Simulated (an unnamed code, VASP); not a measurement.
The cost of calculations on ScCuSe2

The system is a crystal of composition ScCuSe2. A run at the G₀W₀@PBE level (4 atoms, 2×2×2 k mesh) finished in 5.3 min in VASP, with 1 MPI rank on an AMD EPYC (Zen 5).

Cell: 4 atoms, space group R-3m, edges of 6.487 Å, angles of 34.5°, 19.57 Å³ per atom. Single points, run with VASP 6.6.1. Settings: no spin polarisation.

Method       Basis                                 k mesh  Gap (eV)  Pressure (GPa)  Largest force (eV/Å)  Wall time  Hardware                                 Notes
PBE          PAW (Cu, Sc_sv, Se), 600 eV           2×2×2   0.47      3.5             0.527                 36 s       1 MPI rank, AMD EPYC (Zen 5)             also forces, stress and fields on a grid
r²SCAN       PAW (Cu, Sc_sv, Se), 660 eV           4×4×4   0.70      0.4             0.020                 5.6 min    1 MPI rank, AMD EPYC (Zen 5)             also forces and stress
G₀W₀@PBE     PAW (Cu_GW, Sc_sv_GW, Se_GW), 500 eV  2×2×2   1.34      –               –                     5.3 min    1 MPI rank, AMD EPYC (Zen 5)             222 bands; screening to 200 eV; PRECFOCK = Fast
G₀W₀@PBEsol  PAW (Cu_GW, Sc_sv_GW, Se_GW), 500 eV  2×2×2   1.46      –               –                     3.5 min    1 MPI rank, Intel Xeon (Emerald Rapids)  61 bands; screening to 60 eV; PRECFOCK = Fast

No ratio to PBE is drawn for r²SCAN, G₀W₀@PBE or G₀W₀@PBEsol, since the runs differ in hardware or settings. The 1.34 eV of G₀W₀@PBE is a quasiparticle gap; its starting point has 0.47 eV. The time of r²SCAN includes a first step with PBE, which took 80 s. Of the 3.5 min for G₀W₀@PBEsol, the GW step itself took 70 s.

The cell is the same as above. Single points with forces and stress, run with the unnamed code. Settings: no spin polarisation.

Method  Basis        k mesh  Gap (eV)  Pressure (GPa)  Largest force (eV/Å)  Hardware                    Notes
PBE     PAW, 420 eV  8×8×8   0.46      1.1             0.086                 4 threads, Arm Neoverse N1  also bands on a path
r²SCAN  PAW, 500 eV  6×6×6   0.70      0.0             0.004                 2 threads, Arm Neoverse V1
HSE06   PAW, 420 eV  6×6×6   1.44      0.6             0.219                 4 threads, Arm Neoverse N1  also bands on a path and fields on a grid

No ratio to PBE is drawn for r²SCAN or HSE06, since the runs differ in hardware or settings.

Starting cell: 4 atoms, space group R-3m, edges of 6.498 Å, angles of 34.7°, 19.81 Å³ per atom. Relaxations of cell and atoms, computed with the unnamed code. Settings: an 8×8×8 k mesh; no spin polarisation. Hardware for each run: 2 threads of an Arm Neoverse V2.

Method  Basis        Relaxed volume (Å³/atom)  Gap (eV)  Notes
PBEsol  PAW, 420 eV  18.79                     0.35
r²SCAN  PAW, 500 eV  19.57                     0.70      also fields on a grid

Each step of the G₀W₀@PBE run was launched with:
    mpirun -np 1 vasp_std > vasp.out

Each time is the wall time of a single run on a host shared with other jobs, which makes it rough. Gaps are read on the k mesh, which can miss the band edges. The 2×2×2 mesh is coarse, and a denser one would cost more. Results belong to these settings; their convergence is not shown here.

Checking the settings:

The output of one of the VASP runs behind these results (ScCuSe2, GW on PBEsol, 2×2×2 mesh) holds a warning:

```
Automatic setting of frequency mesh for GW failed. Frequency mesh
properly not suitable for determining QP energies. Consider
increasing number of kpoints.
```

The frequency grid, with NOMEGA = 96 and OMEGAMAX = 20, is too coarse for a Kohn–Sham gap of 0.42 eV. The warning speaks of k-points, but it appears when OMEGAMAX/NOMEGA is more than about half the Kohn–Sham gap, and a denser frequency grid ends it on the same k mesh.

The run was repeated with this line in the INCAR, and nothing else changed:

```
NOMEGA = 192
```

The warning no longer appears. A third run, with NOMEGA = 288, tests whether that is enough.

|  | first run | second run | third run |
| --- | --- | --- | --- |
| quasiparticle gap (eV) | 1.46 | 1.45 | 1.45 |
| least direct quasiparticle gap (eV) | 2.22 | 2.21 | 2.22 |

Here the coarse grid did little harm: the three values of the gap lie within 0.01 eV, and those of the direct gap within 0.01 eV. That could only be known by checking. The k mesh, the bands and the response cutoff are unchanged, so this says nothing about their convergence.

All runs used VASP 6.6.1, the later ones in a build with local bug fixes that don't change this comparison. The second took 168 s on one core of an Intel Xeon 6975P-C, on a shared host.

One of the unnamed-code runs was launched with:

```sh
dft run input.yaml --threads 4 --pin off --max-ram 4608MiB --backend cpu --events-out ev --progress --plain --runs-dir out
```
